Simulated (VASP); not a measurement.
# Ga2SnO (P1) in VASP: relaxation of cell and atoms with PBE

Aim: the relaxation of cell and atoms of Ga2SnO with PBE.

All numbers are computed with VASP 6.6.1; they aren't measurements. Logs are shortened: lines on timing, memory, paths and dates and some standing lists are left out, and cuts for length are marked.

### Step 1. The crystal as given

The typed cell holds 8 atoms: a = 4.004 Å, b = 4.076 Å, c = 10.417 Å, α = 91.87°, β = 88.47°, γ = 89.93°.

The cell was built by a generator and needn't be a form met in nature.

### Step 2. Relaxation of cell and atoms, PBE

The input, INCAR:

```
PREC = Normal
ENCUT = 520
EDIFF = 1E-5
ISMEAR = 0
SIGMA = 0.15
LREAL = Auto
LASPH = T
NELM = 80
ALGO = Fast
ISIF = 3
LWAVE = F
LCHARG = F
GGA = PE
IBRION = 2
NSW = 110
EDIFFG = -0.03
ISYM = 0
KPAR = 4
```

The input, KPOINTS:

```
regular mesh
0
Gamma
  6 6 3
```

The input, POSCAR:

```
Ga2SnO
1.0
    4.0038789400      0.0029275500      0.0527046800
    0.0029275500      4.0759771000     -0.0649516700
    0.1411855500     -0.1739928500     10.4147606900
Ga Sn O
4 2 2
Direct
    0.0203367300      0.4958935500      0.5822751100
    0.5133214800      0.0148326000      0.4120755800
    0.5006046100      0.9959079800      0.9030247200
    0.9475307400      0.4440606500      0.1083646000
    0.0108132000      0.4852225300      0.8500626100
    0.4582938400      0.9864003400      0.1566451100
    0.0230381200      0.9947193700      0.4914798200
    0.4696239500      0.4845682000      0.5026023600
```

Potentials or basis: VASP PAW PBE potentials, release 64 (Ga_d, Sn_d, O).

Launch:

```sh
cat potpaw_PBE.64/Ga_d/POTCAR potpaw_PBE.64/Sn_d/POTCAR potpaw_PBE.64/O/POTCAR > POTCAR
mpirun -np 4 vasp_std > vasp.out
```

OUTCAR:

```text
PREC = Normal
   ENCUT = 520
   EDIFF = 1E-5
   ISMEAR = 0
   LREAL = Auto
   LASPH = T
   NELM = 80
   ISIF = 3
   GGA = PE
   IBRION = 2
   NSW = 110
   EDIFFG = -0.03
   ISYM = 0

 ion  position               nearest neighbor table
   1  0.020  0.496  0.582-   8 1.96   7 2.22   7 2.27   8 2.38   5 2.79
   2  0.513  0.015  0.412-   8 2.11   7 2.11   7 2.23   8 2.39   6 2.67
   3  0.501  0.996  0.903-   6 2.64   5 2.87   5 2.91   5 2.91   5 2.94
   4  0.948  0.444  0.108-   5 2.71   6 2.75   6 2.83   6 2.97   6 3.05
   5  0.011  0.485  0.850-   4 2.71   1 2.79   3 2.87   3 2.91   3 2.91   3 2.94
   6  0.458  0.986  0.157-   3 2.64   2 2.67   4 2.75   4 2.83   4 2.97   4 3.05
   7  0.023  0.995  0.491-   2 2.11   1 2.22   2 2.23   1 2.27
   8  0.470  0.485  0.503-   1 1.96   2 2.11   1 2.38   2 2.39

IMPORTANT INFORMATION: All symmetrisations will be switched off!
NOSYMM: (Re-)initialisation of all symmetry stuff for point group C_1.

----------------------------------------------------------------------------------------

                                     Primitive cell

  volume of cell :     169.8902

  direct lattice vectors                    reciprocal lattice vectors
     4.003878940  0.002927550  0.052704680     0.249802600 -0.000233445 -0.003390297
     0.002927550  4.075977100 -0.064951670    -0.000233445  0.245405496  0.004103000
     0.141185550 -0.173992850 10.414760690    -0.001265601  0.001531653  0.096060314

  length of vectors
     4.004226882  4.076495629 10.417170782     0.249825714  0.245439904  0.096080860

  position of ions in fractional coordinates (direct lattice)
     0.020336730  0.495893550  0.582275110
     0.513321480  0.014832600  0.412075580
     0.500604610  0.995907980  0.903024720
     0.947530740  0.444060650  0.108364600
     0.010813200  0.485222530  0.850062610
     0.458293840  0.986400340  0.156645110
     0.023038120  0.994719370  0.491479820
     0.469623950  0.484568200  0.502602360

  ion indices of the primitive-cell ions
   primitive index   ion index
                 1           1
                 2           2
                 3           3
                 4           4
                 5           5
                 6           6
                 7           7
                 8           8

----------------------------------------------------------------------------------------

 KPOINTS: regular mesh

Automatic generation of k-mesh.
 Grid dimensions read from file:
 generate k-points for:    6    6    3

 Generating k-lattice:

  Cartesian coordinates                     Fractional coordinates (reciprocal lattice)
     0.041633767 -0.000038907 -0.000565050     0.166666667 -0.000000000  0.000000000
    -0.000038907  0.040900916  0.000683833     0.000000000  0.166666667 -0.000000000
    -0.000421867  0.000510551  0.032020105     0.000000000  0.000000000  0.333333333

  Length of vectors
     0.041637619  0.040906651  0.032026953

  Shift w.r.t. Gamma in fractional coordinates (k-lattice)
     0.000000000  0.000000000  0.000000000

 Subroutine IBZKPT returns following result:
 ===========================================

 Found     56 irreducible k-points:

 Following reciprocal coordinates:
            Coordinates               Weight
  0.000000  0.000000  0.000000      1.000000
  0.166667  0.000000  0.000000      2.000000
  0.333333  0.000000  0.000000      2.000000
  0.500000  0.000000  0.000000      1.000000
  0.000000  0.166667  0.000000      2.000000
  0.166667  0.166667  0.000000      2.000000
[... 16 lines left out ...]
  0.333333 -0.000000  0.333333      2.000000
  0.500000 -0.000000  0.333333      2.000000
 [... further k-points ...]
   k-points           NKPTS =     56   k-points in BZ     NKDIM =     56   number of bands    NBANDS=     55
   number of dos      NEDOS =    301   number of ions     NIONS =      8
   total plane-waves  NPLWV =  34560
   dimension x,y,z NGX =    24 NGY =   24 NGZ =   60
   dimension x,y,z NGXF=    48 NGYF=   48 NGZF=  120
   ions per type =               4   2   2
   NGX,Y,Z   is equivalent  to a cutoff of   9.96,  9.79,  9.58 a.u.
   NGXF,Y,Z  is equivalent  to a cutoff of  19.93, 19.58, 19.15 a.u.
 SYSTEM =  unknown system
   PREC   = normal    normal or accurate (medium, high low for compatibility)
   ISTART =      0    job   : 0-new  1-cont  2-samecut
   ICHARG =      2    charge: 1-file 2-atom 10-const
   ISPIN  =      1    spin polarized calculation?
   LNONCOLLINEAR =      F non collinear calculations
   LSORBIT =      F    spin-orbit coupling
   LASPH  =      T    aspherical Exc in radial PAW
   ENCUT  =  520.0 eV  38.22 Ry    6.18 a.u.   7.45  7.58 19.37*2*pi/ulx,y,z
   NELM   =     80;   NELMIN=  2; NELMDL= -5     # of ELM steps
   EDIFF  = 0.1E-04   stopping-criterion for ELM
   LREAL  =      T    real-space projection
   EDIFFG = -.3E-01   stopping-criterion for IOM
   NSW    =    110    number of steps for IOM
   IBRION =      2    ionic relax: 0-MD 1-quasi-New 2-CG
   NFREE  =      1    steps in history (QN), initial steepest desc. (CG)
   ISIF   =      3    stress and relaxation
   ISYM   =      0    0-nonsym 1-usesym 2-fastsym
   POTIM  = 0.5000    time-step for ionic-motion
   TEBEG  =    0.0;   TEEND  =   0.0 temperature during run
   PSTRESS=    0.0 pullay stress
   NELECT =      92.0000    total number of electrons
   NUPDOWN=      -1.0000    fix difference up-down
   EMIN   =  10.00;   EMAX   =-10.00  energy-range for DOS
   EFERMI =   0.00;   METHOD = LEGACY
   ISMEAR =     0;   SIGMA  =   0.15  broadening in eV -4-tet -1-fermi 0-gaus
   EFERMI_NEDOS =   21; number of points for ismear=-14 and -15
   IALGO  =     68    algorithm
   IMIX   =      4    mixing-type and parameters
     AMIX     =   0.40;   BMIX     =  1.00
     AMIX_MAG =   1.60;   BMIX_MAG =  1.00
  volume/ion in A,a.u.               =      21.24       143.31
  Fermi-wavevector in a.u.,A,eV,Ry     =   1.334385  2.521623 24.226323  1.780584
  Thomas-Fermi vector in A             =   2.463171
   LORBIT       =      0    0 simple, 1 ext, 2 COOP (PROOUT), +10 PAW based schemes
   GGA     = PE    functional components
   LHFCALC =     F    Hartree Fock is set to
   AEXX    =    0.0000 exact exchange contribution
   IVDW    =     0    specifies the selected vdW correction
   LEPSILON=     F    determine dielectric tensor
   LRPA    =     F    only Hartree local field effects (RPA)
 conjugate gradient relaxation of ions
 non-spin polarized calculation
 RMM-DIIS sequential band-by-band and
 Gauss-broadening in eV      SIGMA  =   0.15
  energy-cutoff  :      520.00
  volume of cell :      169.89
 maximum number of plane-waves:      4603
   NGX = 15   NGY = 15   NGZ = 39

--------------------------------------- Ionic step        1  -------------------------------------------

 number of electron      92.0000023 magnetization

 Free energy of the ion-electron system (eV)
  ---------------------------------------------------
  ext. energy  EPLUGINS =         0.00000000
  ---------------------------------------------------
  free energy    TOTEN  =       -33.48016483 eV

  energy without entropy =      -33.44825424  energy(sigma->0) =      -33.46420954

 E-fermi :   4.6167     XC(G=0):  -9.7234

 val. band max:        4.6160794456   @ k =   0.1667   0.3333   0.3333
 cond. band min:       4.6195251870   @ k =   0.1667   0.3333   0.0000
 fundamental gap:      0.0034457414
 Fermi energy:         4.6166684419

 k-point     1 :       0.0000    0.0000    0.0000
  band No.  band energies     occupation
      1     -16.7501      2.00000
      2     -16.7267      2.00000
      3     -16.7177      2.00000
      4     -16.6905      2.00000
      5     -16.6879      2.00000
      6     -16.6829      2.00000
[... 1381 lines left out ...]
     54       9.0459      0.00000
     55       9.4050      0.00000

 [... further k-points ...]
[... 5 lines left out ...]
  --------------------------------------------------------------------------------------
  -------------------------------------------------------------------------------------
  Total       -6.5123028     -7.0891850      0.0670004      0.4304965      0.2708119     -1.2244105
  in kB      -61.4153206    -66.8557013      0.6318581      4.0598669      2.5539355    -11.5470003
  external PRESSURE =     -42.5463879 kB  Pullay stress =       0.0000000 kB
[... 107 lines left out ...]
  FREE ENERGIE OF THE ION-ELECTRON SYSTEM (eV)
  ---------------------------------------------------
  free  energy   TOTEN  =       -34.1145182433 eV

  energy  without entropy=      -34.1091189348  energy(sigma->0) =      -34.11181859

[... ionic steps 4 to 27 ...]

--------------------------------------- Ionic step       28  -------------------------------------------

 number of electron      91.9999984 magnetization

------------------------ aborting loop because EDIFF is reached ----------------------------------------

  FORCE on cell =-STRESS in cart. coord.  units (eV):
  Direction    XX          YY          ZZ          XY          YZ          ZX
  --------------------------------------------------------------------------------------
  -------------------------------------------------------------------------------------
  Total        0.0739519      0.0939605      0.0067432      0.0117803     -0.0027441     -0.0355487
  in kB        0.7610067      0.9669067      0.0693914      0.1212256     -0.0282385     -0.3658165
  external PRESSURE =       0.5991016 kB  Pullay stress =       0.0000000 kB
[... 69 lines left out ...]
  energy  without entropy=      -34.3374948248  energy(sigma->0) =      -34.34049171

--------------------------------------- Ionic step       30  -------------------------------------------

 number of electron      91.9999975 magnetization

 Free energy of the ion-electron system (eV)
  ---------------------------------------------------
  ext. energy  EPLUGINS =         0.00000000
  ---------------------------------------------------
  free energy    TOTEN  =       -34.34392516 eV

  energy without entropy =      -34.33804973  energy(sigma->0) =      -34.34098745

 E-fermi :   5.7085     XC(G=0): -10.1547

 val. band max:        5.6543900041   @ k =  -0.1667   0.1667  -0.0000
 cond. band min:       6.0668247801   @ k =   0.1667  -0.0000   0.3333
 fundamental gap:      0.4124347760
 Fermi energy:         5.7084549362

 k-point     1 :       0.0000    0.0000    0.0000
  band No.  band energies     occupation
      1     -15.6729      2.00000
      2     -15.6708      2.00000
      3     -15.6693      2.00000
      4     -15.6674      2.00000
      5     -15.6669      2.00000
      6     -15.6647      2.00000
[... 1381 lines left out ...]
     54       9.6532      0.00000
     55      10.5980      0.00000

 [... further k-points ...]
[... 5 lines left out ...]
  --------------------------------------------------------------------------------------
  -------------------------------------------------------------------------------------
  Total       -0.0536404     -0.0537191     -0.0000193     -0.0003795     -0.0179733     -0.0160195
  in kB       -0.5519328     -0.5527422     -0.0001985     -0.0039048     -0.1849362     -0.1648322
  external PRESSURE =      -0.3682912 kB  Pullay stress =       0.0000000 kB
[... 23 lines left out ...]
  FREE ENERGIE OF THE ION-ELECTRON SYSTEM (eV)
  ---------------------------------------------------
  free  energy   TOTEN  =       -34.3439251636 eV

  energy  without entropy=      -34.3380497332  energy(sigma->0) =      -34.34098745

 reached required accuracy - stopping structural energy minimisation
```

Wall time 8.2 min (4 MPI ranks of Intel Xeon 6975P-C (Granite Rapids), shared host); peak memory 0.41 GiB.

Results:

- Free energy: -34.3439 eV
- Relaxed volume: 19.46 Å³/atom
- Relaxed cell: a = 3.871 Å, b = 3.871 Å, c = 10.390 Å, α = 90.06°, β = 90.11°, γ = 89.98°
- Space group after relaxing (to 0.05 Å): P1 (No. 1)
- Energy gained by relaxing: 108.0 meV/atom
- Ionic steps: 30
- Pressure after relaxing: 0.0 GPa
- Largest force after relaxing: 0.027 eV/Å
- Band gap on the k mesh: none (metal or under the smearing width)

Forces in eV/Å, atoms in the order of the input:
```
Ga  -0.015 -0.003  0.000
Ga  -0.006  0.003  0.000
Ga  -0.008 -0.002  0.002
Ga   0.003  0.010  0.004
Sn   0.023 -0.005  0.004
Sn   0.011  0.003  0.000
O   -0.015  0.021 -0.009
O    0.007 -0.026  0.000
```

The path:
```tsv
step	energy change (eV)	largest force (eV/Å)	pressure (GPa)	volume (Å³)
1	0.0000	1.3578	-4.25	169.89
2	-0.6157	1.0755	0.51	156.29
3	-0.6344	1.0669	1.88	153.82
4	-0.8085	0.3544	0.63	154.98
5	-0.8173	0.4018	0.32	155.32
6	-0.8465	0.2684	-0.27	156.32
7	-0.8482	0.2821	-0.20	156.59
8	-0.8482	0.2981	-0.67	156.70
9	-0.8564	0.1198	0.33	155.08
10	-0.8566	0.1066	0.13	155.34
11	-0.8566	0.0952	0.20	155.29
12	-0.8566	0.1033	-0.01	155.31
13	-0.8589	0.0614	0.20	155.31
14	-0.8593	0.0607	0.19	155.31
15	-0.8606	0.0480	-0.35	155.95
16	-0.8605	0.0630	0.06	155.86
17	-0.8605	0.0460	-0.21	155.92
18	-0.8614	0.0398	-0.08	155.88
19	-0.8616	0.0392	-0.15	155.87
20	-0.8618	0.0429	-0.10	155.85
21	-0.8621	0.0605	-0.07	155.82
22	-0.8627	0.0370	-0.07	155.59
23	-0.8627	0.0448	0.13	155.52
24	-0.8627	0.0398	0.04	155.56
25	-0.8627	0.0385	0.21	155.54
26	-0.8627	0.0407	0.10	155.55
27	-0.8631	0.0369	0.04	155.65
28	-0.8632	0.0405	0.06	155.69
29	-0.8633	0.0413	-0.05	155.78
30	-0.8638	0.0273	-0.04	155.71
```

Final structure:
```yaml
crystal:
  lattice:
    - [3.87108, -0.00001, -0.00243]
    - [0.00121, 3.87126, -0.00396]
    - [-0.01342, 0.00008, 10.39040]
  atoms:
    - { symbol: Ga, position: [0.00125, 0.49483, 0.57735] }
    - { symbol: Ga, position: [0.50199, 0.99566, 0.42396] }
    - { symbol: Ga, position: [0.51140, 0.99289, 0.89182] }
    - { symbol: Ga, position: [0.95856, 0.46847, 0.10994] }
    - { symbol: Sn, position: [0.01179, 0.49323, 0.83584] }
    - { symbol: Sn, position: [0.45727, 0.96817, 0.16601] }
    - { symbol: O, position: [0.00028, 0.99390, 0.50093] }
    - { symbol: O, position: [0.50102, 0.49446, 0.50069] }
```

The «fundamental gap» in VASP's log is the distance between the sampled levels on either side of the Fermi energy, which even a metal has on a finite mesh.

A closer look at the VASP input:

There is a warning in the output of the VASP run above:

```
You have a (more or less) 'small supercell' and for smaller cells
it is recommended to use the reciprocal-space projection scheme!
The real-space optimization is not efficient for small cells and it
is also less accurate ...
Therefore, set LREAL=.FALSE. in the INCAR file.
```

LREAL = Auto evaluates the projectors on a real-space grid. That approximation is meant to save time in large cells, and LREAL = .FALSE. avoids its error.

So the calculation was run again with this line in the INCAR, all else as before:

```
LREAL = .FALSE.
```

The warning no longer appears.

|  | first run | second run |
| --- | --- | --- |
| energy per atom, σ → 0 (eV) | -4.2926 | -4.2923 |
| relaxed volume per atom (Å³) | 19.46 | 19.50 |
| relaxed length of the first cell vector (Å) | 3.871 | 3.875 |
| relaxed length of the second cell vector (Å) | 3.871 | 3.870 |
| relaxed length of the third cell vector (Å) | 10.390 | 10.402 |

Here the values hardly move, which could only be known by checking.

Both runs used VASP 6.6.1, the later one in a build with local bug fixes. The second took 45 min on one core of an Intel Xeon Platinum 8375C, on a shared host.
